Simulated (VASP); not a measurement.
Te:

```
Te
1.0
     6.13307    0.00000    0.00000
     0.00000    6.13307    0.00000
     0.00000    0.00000    6.13307
Te
8
Direct
  0.00000 0.00000 0.00000
  0.50000 0.50000 0.50000
  0.25000 0.00000 0.50000
  0.75000 0.00000 0.50000
  0.50000 0.25000 0.00000
  0.50000 0.75000 0.00000
  0.00000 0.50000 0.25000
  0.00000 0.50000 0.75000
```

| Quantity | Value |
| --- | --- |
| Program | VASP 6.6.1 |
| Task | relaxation of cell and atoms |
| Functional | PBEsol |
| Potentials or basis | VASP PAW PBE potentials, release 64 (Te) |
| Cutoff | 600 eV |
| k mesh | 4 × 4 × 4 |
| Occupations | fermi-dirac, width 0.1 eV |
| Spin | no spin polarisation |

At the start: pressure -2.3 GPa; volume 28.84 Å³/atom.

Task: Where does the relaxation end?

Result: Over 3 steps the energy falls by 9.2 meV/atom and the volume is 27.63 Å³/atom (-4.2 %); space group Pm-3n (No. 223, to 0.1 Å) before and after.

The path:
```
step  energy change (eV)  largest force (eV/Å)  pressure (GPa)  volume (Å³)
   1              0.0000                0.0000           -2.33       230.69
   2             -0.0583                0.0000            1.19       216.95
   3             -0.0732                0.0000            0.00       221.05
```

Final structure:
```xyz
8
Lattice="6.0464 0.0000 0.0000 0.0000 6.0464 0.0000 0.0000 0.0000 6.0464" Properties=species:S:1:pos:R:3 pbc="T T T"
Te    0.0000    0.0000    0.0000
Te    3.0232    3.0232    3.0232
Te    1.5116    0.0000    3.0232
Te    4.5348    0.0000    3.0232
Te    3.0232    1.5116    0.0000
Te    3.0232    4.5348    0.0000
Te    0.0000    3.0232    1.5116
Te    0.0000    3.0232    4.5348
```

Caveat: the highest band isn't always empty, so the run may have too few bands; the PAW data sets were made with another functional, which shifts forces and pressure a little.

Timing: the PBEsol cell relaxation behind this (8 atoms in its input) needed 4.7 min of wall time on one MPI rank of Intel Xeon 8259CL. The command was `mpirun -np 1 vasp_std > vasp.out`. The host was shared with other jobs.

Refining the calculation:

There is a warning in the output of the VASP run above:

```
Your highest band is occupied at some k-points! Unless you are
performing a calculation for an insulator or semiconductor, without
unoccupied bands, you have included TOO FEW BANDS!! Please increase
the parameter NBANDS in file INCAR to ensure that the highest band
is unoccupied at all k-points. It is always recommended to include
a few unoccupied bands to accelerate the convergence of
molecular-dynamics runs (even for insulators or semiconductors),
since the presence of unoccupied bands improves wavefunction
prediction and helps to suppress 'band-crossings'.
```

With 29 bands the highest one wasn't always empty. A run without an empty band can't tell whether further states should be occupied, and if they should, its results are off.

So the calculation was run again with this line in the INCAR, and nothing else changed:

```
NBANDS = 41
```

The warning no longer appears.

|  | first run | second run |
| --- | --- | --- |
| energy per atom, σ → 0 (eV) | -3.1262 | -3.1309 |
| relaxed volume per atom (Å³) | 27.63 | 27.60 |
| relaxed length of the first cell vector (Å) | 6.046 | 6.044 |

With the change the energy per atom falls by 0.0047 eV. As far as this setting goes, the second run's values are the better ones. The other settings and the input cell are as before, and weren't tested.

Both runs used VASP 6.6.1, the later one in a build with local bug fixes that don't change this comparison. The second took 242 s on one core of an Intel Xeon Platinum 8375C, on a shared host.
